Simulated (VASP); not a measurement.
# Mg16O17 (a cell with a defect) (O interstitial hop between voids) in VASP: a series of runs

The runs below take Mg16O17 (a cell with a defect) (O interstitial hop between voids) through single point, with PBE.

Program: VASP 6.6.1. These are calculated values, not measurements. Logs are shortened: lines on timing, memory, paths and dates and some standing lists are left out, and cuts for length are marked.

## Step 1: The cell of the first run

The cell holds a defect, 33 atoms: a = 7.369 Å, b = 7.369 Å, c = 7.369 Å, α = 109.47°, β = 109.47°, γ = 109.47°.

## Step 2: Single point, PBE

Contents of INCAR:

```
SYSTEM = Mg16O17
  ALGO = Normal
  EDIFF = 1E-6
  ENCUT = 520
  GGA = PE
  ISIF = 2
  ISMEAR = -1
  LASPH = .True.
  LCHARG = .True.
  LELF = .True.
  LREAL = Auto
  LVHAR = .True.
  LWAVE = .False.
  NBANDS = 89
  NELM = 60
  PREC = Accurate
  SIGMA = 0.01
```

Contents of KPOINTS:

```
Automatic mesh
0
Gamma
  1 1 1
  0.25 0.25 0.25
```

Contents of POSCAR:

```
Mg16O17
1.0
   -4.2543812300      4.2543812300      4.2543812300
    4.2543812300     -4.2543812300      4.2543812300
    4.2543812300      4.2543812300     -4.2543812300
Mg O
16 17
Direct
   -0.0023702624     -0.0025222234     -0.0008535906
    0.0009188175      0.2530134094      0.7548497246
   -0.0009929764      0.5062110995      0.5079367323
    0.0009478464      0.7530413536      0.2546357370
    0.2551157128      0.0040425385      0.7577188845
    0.2315129855      0.2360229245      0.5022300270
    0.2318320683      0.5006536520      0.2379054545
    0.2551720077      0.7560186373      0.0058583137
    0.4976352343      0.0016008203      0.5034437170
    0.4958977313      0.2466419776      0.2483077898
    0.4975670692      0.5015412077      0.0030917540
    0.5046282606      0.7565066048      0.7582086150
    0.7476214114      0.0048478260      0.2506938007
    0.7477052074      0.2490958009      0.0065185743
    0.7651925918      0.4927743629      0.7763810579
    0.7650234721      0.7747046684      0.4940578633
    0.0015569832      0.0052186202      0.5041917694
   -0.0114329199      0.2470956276      0.2488697986
    0.0014519150      0.5023873942      0.0069388469
    0.0275456039      0.7664495314      0.7682760014
    0.2461061770     -0.0062213513      0.2520395898
    0.2462125379      0.2503845900     -0.0043328275
    0.2509531803      0.5019711174      0.7542544559
    0.2510403845      0.7524768766      0.5037136740
    0.5034146881      0.0041526603      0.0058560807
    0.4983571959      0.2522773447      0.7538911834
    0.4074199998      0.4322618027      0.4341640770
    0.4983180598      0.7520960927      0.2540208415
    0.7532841621      0.0158471929      0.7571150364
    0.7485445774      0.2514668861      0.5048059598
    0.7485466929      0.5031397950      0.2532174344
    0.7532610095      0.7554295975      0.0175393309
    0.6368680552      0.5984705795      0.5999108594
```

Potentials or basis: VASP PAW PBE potentials, release 64 (Mg, O).

The run is started by

```sh
cat potpaw_PBE.64/Mg/POTCAR potpaw_PBE.64/O/POTCAR > POTCAR
mpirun -np 1 vasp_std > vasp.out
```

OUTCAR:

```text
SYSTEM = Mg16O17
   EDIFF = 1E-6
   ENCUT = 520
   GGA = PE
   ISIF = 2
   ISMEAR = -1
   LASPH = .True.
   LREAL = Auto
   NELM = 60
   PREC = Accurate

 ion  position               nearest neighbor table
   1  0.998  0.997  0.999-  20 2.10  22 2.15  21 2.15  29 2.15  32 2.15  18 2.16  12 2.97  10 3.00
                             5 3.00   8 3.00   2 3.01   4 3.01  14 3.02  13 3.02   6 3.03   7 3.03
   2  0.001  0.253  0.755-  29 2.07  22 2.08  17 2.12  23 2.13  30 2.13  19 2.13  15 2.86  16 2.88
                             7 2.91   6 2.91  11 2.99   1 3.01   3 3.01   8 3.03   5 3.03   9 3.03
   3  0.999  0.506  0.508-  20 2.10  30 2.14  31 2.14  23 2.14  24 2.14  18 2.16   5 3.00   8 3.00
                             2 3.01   4 3.01  13 3.02  14 3.02   6 3.03  10 3.03   7 3.03  15 3.03
   4  0.001  0.753  0.255-  32 2.07  21 2.08  19 2.12  24 2.13  31 2.13  17 2.13  16 2.86  15 2.88
                             6 2.91   7 2.91   9 2.99   1 3.01   3 3.01   8 3.03   5 3.03  11 3.03
   5  0.255  0.004  0.758-  20 2.03  22 2.10  26 2.11  25 2.11  24 2.13  17 2.16   6 2.94  10 2.95
                            16 2.96  14 2.96   8 2.99   9 2.99  12 2.99  11 2.99   3 3.00   1 3.00
   6  0.232  0.236  0.502-  27 1.92  17 1.97  23 2.13  26 2.14  21 2.16  18 2.16   4 2.91   2 2.91
                            13 2.91   5 2.94   9 3.01  11 3.02   3 3.03   1 3.03  10 3.12  12 3.13
   7  0.232  0.501  0.238-  27 1.92  19 1.97  24 2.13  28 2.14  22 2.16  18 2.16   2 2.91   4 2.91
                            14 2.92   8 2.94  11 3.01   9 3.02   3 3.03   1 3.03  10 3.12  12 3.13
   8  0.255  0.756  0.006-  20 2.03  21 2.10  28 2.11  25 2.11  23 2.13  19 2.16   7 2.94  10 2.95
                            15 2.96  13 2.96   5 2.99  11 2.99  12 2.99   9 2.99   3 3.00   1 3.00
   9  0.498  0.002  0.503-  21 2.11  29 2.11  24 2.11  30 2.12  28 2.13  26 2.13  15 2.96  16 2.98
[... 10 lines left out ...]
                            13 2.94   5 2.96  12 2.96  10 2.97   3 3.02   1 3.02  11 3.02   9 3.03
  15  0.765  0.493  0.776-  33 1.88  19 1.95  26 2.07  30 2.12  32 2.20  20 2.32  27 2.75  14 2.85
                             2 2.86   4 2.88   8 2.96   9 2.96  11 2.98   3 3.03   1 3.04  12 3.16
  16  0.765  0.775  0.494-  33 1.88  17 1.95  28 2.07  31 2.12  29 2.20  20 2.32  27 2.75  13 2.85
                             4 2.86   2 2.88   5 2.96  11 2.96   9 2.98   3 3.03   1 3.05  12 3.16
  17  0.002  0.005  0.504-  16 1.95   6 1.97   2 2.12   4 2.13  13 2.16   5 2.16
  18  0.989  0.247  0.249-  13 2.06  14 2.06   6 2.16   3 2.16   7 2.16   1 2.16
  19  0.001  0.502  0.007-  15 1.95   7 1.97   4 2.12   2 2.13  14 2.16   8 2.16
  20  0.028  0.766  0.768-   8 2.03   5 2.03   1 2.10   3 2.10  15 2.32  16 2.32
  21  0.246  0.994  0.252-   4 2.08   8 2.10   9 2.11   1 2.15  10 2.15   6 2.16
  22  0.246  0.250  0.996-   2 2.08   5 2.10  11 2.11   1 2.15  10 2.15   7 2.16
  23  0.251  0.502  0.754-  11 2.11   2 2.13   6 2.13   8 2.13   3 2.14  12 2.15
  24  0.251  0.752  0.504-   9 2.11   7 2.13   4 2.13   5 2.13   3 2.14  12 2.14
  25  0.503  0.004  0.006-  13 2.08  14 2.08  10 2.10   5 2.11   8 2.11  12 2.11
  26  0.498  0.252  0.754-  15 2.07   5 2.11  11 2.12   9 2.13   6 2.14  14 2.15
  27  0.407  0.432  0.434-  33 1.45   6 1.92   7 1.92  10 2.03  12 2.42  15 2.75  16 2.75
  28  0.498  0.752  0.254-  16 2.07   8 2.11   9 2.13  11 2.13   7 2.14  13 2.15
  29  0.753  0.016  0.757-   2 2.07  14 2.08   9 2.11   1 2.15  12 2.17  16 2.20
  30  0.749  0.251  0.505-  15 2.12   9 2.12  13 2.13   2 2.13   3 2.14  10 2.15
  31  0.749  0.503  0.253-  16 2.12  11 2.13  14 2.13   4 2.13   3 2.14  10 2.15
  32  0.753  0.755  0.018-   4 2.07  13 2.08  11 2.11   1 2.15  12 2.17  15 2.20
  33  0.637  0.598  0.600-  27 1.45  16 1.88  15 1.88  12 2.07  10 2.54

  LATTYP: Found a body centered cubic cell.
 ALAT       =     8.5087624600

  Lattice vectors:

 A1 = (  -4.2543812300,   4.2543812300,   4.2543812300)
 A2 = (   4.2543812300,  -4.2543812300,   4.2543812300)
 A3 = (   4.2543812300,   4.2543812300,  -4.2543812300)

Analysis of symmetry for initial positions (statically):
=====================================================================
 Subroutine PRICEL returns:
 Original cell was already a primitive cell.

 Routine SETGRP: Setting up the symmetry group for a
 body centered cubic supercell.

 Subroutine GETGRP returns: Found  1 space group operations
 (whereof  1 operations were pure point group operations)
 out of a pool of 48 trial point group operations.

The static configuration has the point symmetry C_1 .

Analysis of symmetry for dynamics (positions and initial velocities):
=====================================================================
 Subroutine PRICEL returns:
 Original cell was already a primitive cell.

 Routine SETGRP: Setting up the symmetry group for a
 body centered cubic supercell.

 Subroutine GETGRP returns: Found  1 space group operations
 (whereof  1 operations were pure point group operations)
 out of a pool of 48 trial point group operations.

The dynamic configuration has the point symmetry C_1 .

 Subroutine INISYM returns: Found  1 space group operations
 (whereof  1 operations are pure point group operations),
 and found     1 'primitive' translations
[... 98 lines left out ...]
     0.117525904  0.000000000  0.117525904     0.000000000  1.000000000  0.000000000
     0.117525904  0.117525904  0.000000000     0.000000000  0.000000000  1.000000000

  Length of vectors
     0.166206727  0.166206727  0.166206727

  Shift w.r.t. Gamma in fractional coordinates (k-lattice)
     0.250000000  0.250000000  0.250000000

 Subroutine IBZKPT returns following result:
 ===========================================

 Found      1 irreducible k-points:

 Following reciprocal coordinates:
            Coordinates               Weight
  0.250000  0.250000  0.250000      2.000000
   k-points           NKPTS =      1   k-points in BZ     NKDIM =      1   number of bands    NBANDS=     89
   number of dos      NEDOS =    301   number of ions     NIONS =     33
   total plane-waves  NPLWV = 175616
   dimension x,y,z NGX =    56 NGY =   56 NGZ =   56
   dimension x,y,z NGXF=   112 NGYF=  112 NGZF=  112
   ions per type =              16  17
   NGX,Y,Z   is equivalent  to a cutoff of  12.63, 12.63, 12.63 a.u.
   NGXF,Y,Z  is equivalent  to a cutoff of  25.27, 25.27, 25.27 a.u.
 SYSTEM =  Mg16O17
   PREC   = accura    normal or accurate (medium, high low for compatibility)
   ISTART =      0    job   : 0-new  1-cont  2-samecut
   ICHARG =      2    charge: 1-file 2-atom 10-const
   ISPIN  =      1    spin polarized calculation?
   LNONCOLLINEAR =      F non collinear calculations
   LSORBIT =      F    spin-orbit coupling
   LASPH  =      T    aspherical Exc in radial PAW
   ENCUT  =  520.0 eV  38.22 Ry    6.18 a.u.  13.70 13.70 13.70*2*pi/ulx,y,z
   NELM   =     60;   NELMIN=  2; NELMDL= -5     # of ELM steps
   EDIFF  = 0.1E-05   stopping-criterion for ELM
   LREAL  =      T    real-space projection
   EDIFFG = 0.1E-04   stopping-criterion for IOM
   NSW    =      0    number of steps for IOM
   IBRION =     -1    ionic relax: 0-MD 1-quasi-New 2-CG
   NFREE  =      0    steps in history (QN), initial steepest desc. (CG)
   ISIF   =      2    stress and relaxation
   ISYM   =      2    0-nonsym 1-usesym 2-fastsym
   POTIM  = 0.5000    time-step for ionic-motion
   TEBEG  =    0.0;   TEEND  =   0.0 temperature during run
   PSTRESS=    0.0 pullay stress
   NELECT =     134.0000    total number of electrons
   NUPDOWN=      -1.0000    fix difference up-down
   EMIN   =  10.00;   EMAX   =-10.00  energy-range for DOS
   EFERMI =   0.00;   METHOD = LEGACY
   ISMEAR =    -1;   SIGMA  =   0.01  broadening in eV -4-tet -1-fermi 0-gaus
   EFERMI_NEDOS =   21; number of points for ismear=-14 and -15
   IALGO  =     38    algorithm
   IMIX   =      4    mixing-type and parameters
     AMIX     =   0.40;   BMIX     =  1.00
     AMIX_MAG =   1.60;   BMIX_MAG =  1.00
  volume/ion in A,a.u.               =       9.33        62.99
  Fermi-wavevector in a.u.,A,eV,Ry     =   1.240471  2.344151 20.936222  1.538769
  Thomas-Fermi vector in A             =   2.374910
   LORBIT       =      0    0 simple, 1 ext, 2 COOP (PROOUT), +10 PAW based schemes
   GGA     = PE    functional components
   LHFCALC =     F    Hartree Fock is set to
   AEXX    =    0.0000 exact exchange contribution
   IVDW    =     0    specifies the selected vdW correction
   LEPSILON=     F    determine dielectric tensor
   LRPA    =     F    only Hartree local field effects (RPA)
 non-spin polarized calculation
  energy-cutoff  :      520.00
  volume of cell :      308.01
 maximum number of plane-waves:      8280
 NGX is ok and might be reduce to    54
   NGX = 27   NGY = 27   NGZ = 27

 number of electron     133.9999997 magnetization

 Free energy of the ion-electron system (eV)
  ---------------------------------------------------
  ext. energy  EPLUGINS =         0.00000000
  ---------------------------------------------------
  free energy    TOTEN  =      -192.75020273 eV

  energy without entropy =     -192.75020273  energy(sigma->0) =     -192.75020273

 E-fermi :   3.7747     XC(G=0): -11.0558

 val. band max:        3.5338380112   @ k =   0.2500   0.2500   0.2500
 cond. band min:       8.6285832604   @ k =   0.2500   0.2500   0.2500
 fundamental gap:      5.0947452493
 Fermi energy:         3.7747423202

 k-point     1 :       0.2500    0.2500    0.2500
  band No.  band energies     occupation
      1     -18.0472      2.00000
      2     -13.6065      2.00000
      3     -13.5830      2.00000
      4     -13.4516      2.00000
      5     -13.0980      2.00000
      6     -12.9339      2.00000
[... 71 lines left out ...]
     78      12.6442      0.00000
     79      12.7160      0.00000
 [bands above 79 left out]

------------------------ aborting loop because EDIFF is reached ----------------------------------------

  FORCE on cell =-STRESS in cart. coord.  units (eV):
  Direction    XX          YY          ZZ          XY          YZ          ZX
  --------------------------------------------------------------------------------------
  -------------------------------------------------------------------------------------
  Total        7.5512540     14.8128485     14.8528154      2.5241866      1.1331889      2.5135522
  in kB       39.2790031     77.0512980     77.2591923     13.1299430      5.8944555     13.0746262
  external PRESSURE =      64.5298311 kB  Pullay stress =       0.0000000 kB

 VOLUME and BASIS-vectors are now :
 -----------------------------------------------------------------------------
  energy-cutoff  :      520.00
  volume of cell :      308.01
      direct lattice vectors                 reciprocal lattice vectors
    -4.254381230  4.254381230  4.254381230     0.000000000  0.117525904  0.117525904
     4.254381230 -4.254381230  4.254381230     0.117525904  0.000000000  0.117525904
     4.254381230  4.254381230 -4.254381230     0.117525904  0.117525904  0.000000000

 POSITION                                       TOTAL-FORCE (eV/Angst)
 -----------------------------------------------------------------------------------
      4.25010      4.25140      4.23720         0.034913      0.037468      0.035672
      4.28392      2.13891     -2.13109        -0.002111      0.014985      0.011491
      0.06441      4.25750      4.24282        -0.024977      0.032730      0.032821
      4.28301     -2.11638      2.12444         0.002006      0.011991      0.013471
      2.15546      4.29179     -2.12107         0.002936      0.024606     -0.031942
      2.15586      2.11749     -0.14760         0.002495      0.045214     -0.035446
[... 25 lines left out ...]
      0.08385      0.06539      6.34393         0.010713      0.039171      0.026309
      2.38889      2.71561      2.70335         0.300388     -0.299077     -0.321473
 -----------------------------------------------------------------------------------
    total drift:                               -0.004598     -0.007502      0.016455

  FREE ENERGIE OF THE ION-ELECTRON SYSTEM (eV)
  ---------------------------------------------------
  free  energy   TOTEN  =      -192.7502027321 eV

  energy  without entropy=     -192.7502027321  energy(sigma->0) =     -192.75020273
```

Run time: 70 s. Hardware: 1 thread of AMD EPYC 9R14 (Zen 4), shared host; peak memory 0.37 GiB.

What came out:

* Free energy: -192.7502 eV
* Pressure: 6.5 GPa
* Largest force: 0.532 eV/Å
* Band gap on the k mesh: 5.09 eV

Forces on the atoms (eV/Å):
```
Mg   0.035  0.037  0.036
Mg  -0.002  0.015  0.011
Mg  -0.025  0.033  0.033
Mg   0.002  0.012  0.013
Mg   0.003  0.025 -0.032
Mg   0.002  0.045 -0.035
Mg   0.003 -0.046  0.034
Mg   0.001 -0.033  0.023
Mg  -0.001  0.031  0.037
Mg  -0.099 -0.005 -0.010
Mg   0.005  0.038  0.034
Mg   0.080  0.039  0.040
Mg  -0.004  0.040 -0.004
Mg  -0.003 -0.001  0.035
Mg   0.008  0.002  0.187
Mg   0.013  0.197 -0.003
O   -0.004  0.016  0.003
O    0.002 -0.004 -0.001
O   -0.006  0.006  0.024
O   -0.006 -0.081 -0.078
O   -0.033  0.029 -0.008
O   -0.038 -0.015  0.032
O   -0.011  0.020  0.041
O   -0.008  0.039  0.017
O    0.000  0.010  0.007
O    0.002  0.014  0.058
O   -0.297 -0.314 -0.303
O    0.000  0.051  0.020
O    0.015  0.025  0.044
O    0.030 -0.010  0.047
O    0.024  0.047 -0.007
O    0.011  0.039  0.026
O    0.300 -0.299 -0.321
```

Stress tensor (GPa, compression positive):
```
3.93 1.31 1.31
1.31 7.71 0.59
1.31 0.59 7.73
```

Caveat: the k points lie up to 1.04 Å⁻¹ apart.

## Step 3: Single point, PBE

Changes to INCAR since step 2:

```diff
@@ -5,2 +5,3 @@
   GGA = PE
+  GGA_COMPAT = .False.
   ISIF = 2
@@ -13,4 +14,4 @@
   LWAVE = .False.
-  NBANDS = 89
-  NELM = 60
+  NBANDS = 153
+  NELM = 120
   PREC = Accurate
```

KPOINTS is that of step 2.

POSCAR is that of step 2.

Potentials or basis: VASP PAW PBE potentials, release 64 (Mg_sv, O).

The run is started by

```sh
cat potpaw_PBE.64/Mg_sv/POTCAR potpaw_PBE.64/O/POTCAR > POTCAR
mpirun -np 1 vasp_std > vasp.out
```

Run time: 89 s. Hardware: 1 thread of Intel Xeon 6975P-C (Granite Rapids), shared host; peak memory 0.4 GiB.

The run converged. Its results:

| Quantity | Value |
| --- | --- |
| Free energy | -192.3367 eV |
| Largest force | 0.536 eV/Å |
| Band gap on the k mesh | 5.09 eV |

Forces in eV/Å, atoms in the order of the input:
```
Mg   0.038  0.035  0.031
Mg   0.001  0.009  0.019
Mg  -0.032  0.031  0.031
Mg   0.006  0.020  0.007
Mg  -0.002  0.017 -0.021
Mg   0.010  0.053 -0.043
Mg   0.008 -0.053  0.043
Mg  -0.004 -0.021  0.014
Mg   0.001  0.032  0.037
Mg  -0.105  0.002 -0.006
Mg   0.008  0.040  0.033
Mg   0.085  0.033  0.031
Mg   0.005  0.049 -0.016
Mg   0.004 -0.014  0.044
Mg   0.006  0.006  0.185
Mg   0.008  0.193  0.002
O   -0.005  0.018  0.004
O   -0.003  0.004  0.007
O   -0.007  0.007  0.027
O   -0.003 -0.096 -0.092
O   -0.031  0.020  0.001
O   -0.036 -0.007  0.024
O   -0.012  0.016  0.047
O   -0.009  0.044  0.014
O   -0.004  0.007  0.005
O    0.001  0.009  0.060
O   -0.275 -0.289 -0.278
O   -0.001  0.053  0.016
O    0.007  0.031  0.036
O    0.031 -0.015  0.049
O    0.026  0.049 -0.012
O    0.003  0.030  0.033
O    0.279 -0.313 -0.335
```

Levels at points of the mesh, in eV from the valence-band top:
```csv
k point,band 127,band 128,band 129,band 130,band 131,band 132,band 133,band 134,band 135,band 136
"(0.25, 0.25, 0.25)",-0.66,-0.66,-0.62,-0.43,0.00,5.09,6.47,6.51,6.67,6.95
```

Caveat: the k points lie up to 1.04 Å⁻¹ apart; the cutoff is under 1.25 times the usual one of these potentials, so pressure, stress and relaxed cells hold a basis-set (Pulay) error.

Follow-up:

A setting needs another look in one of the VASP runs behind these results (Mg16O17, PBE, 1×1×1 mesh, Mg_sv). ENCUT = 520 eV leaves little margin over the default cutoff (ENMAX) of the Mg_sv potential. An incomplete basis shows most in the stress, where it acts as a false pressure (Pulay stress), and so also in a relaxed cell. The usual choice for stresses is about 1.3 times the largest ENMAX.

So the calculation was run again with this line in the INCAR, all else as before:

```
ENCUT = 650
```

|  | first run | second run |
| --- | --- | --- |
| pressure (GPa) | 5.28 | 6.67 |
| gap on the k mesh (eV) | 5.09 | 5.09 |
| largest force on an atom (eV/Å) | 0.536 | 0.557 |

With the change the pressure rises by 1.39 GPa. As far as this setting goes, the second run's values are the better ones. The other settings and the input cell are as before, and weren't tested.

Both runs used VASP 6.6.1, the later one in a build with local bug fixes that don't change this comparison. The second took 138 s on one core of an Intel Xeon 6975P-C, on a shared host.
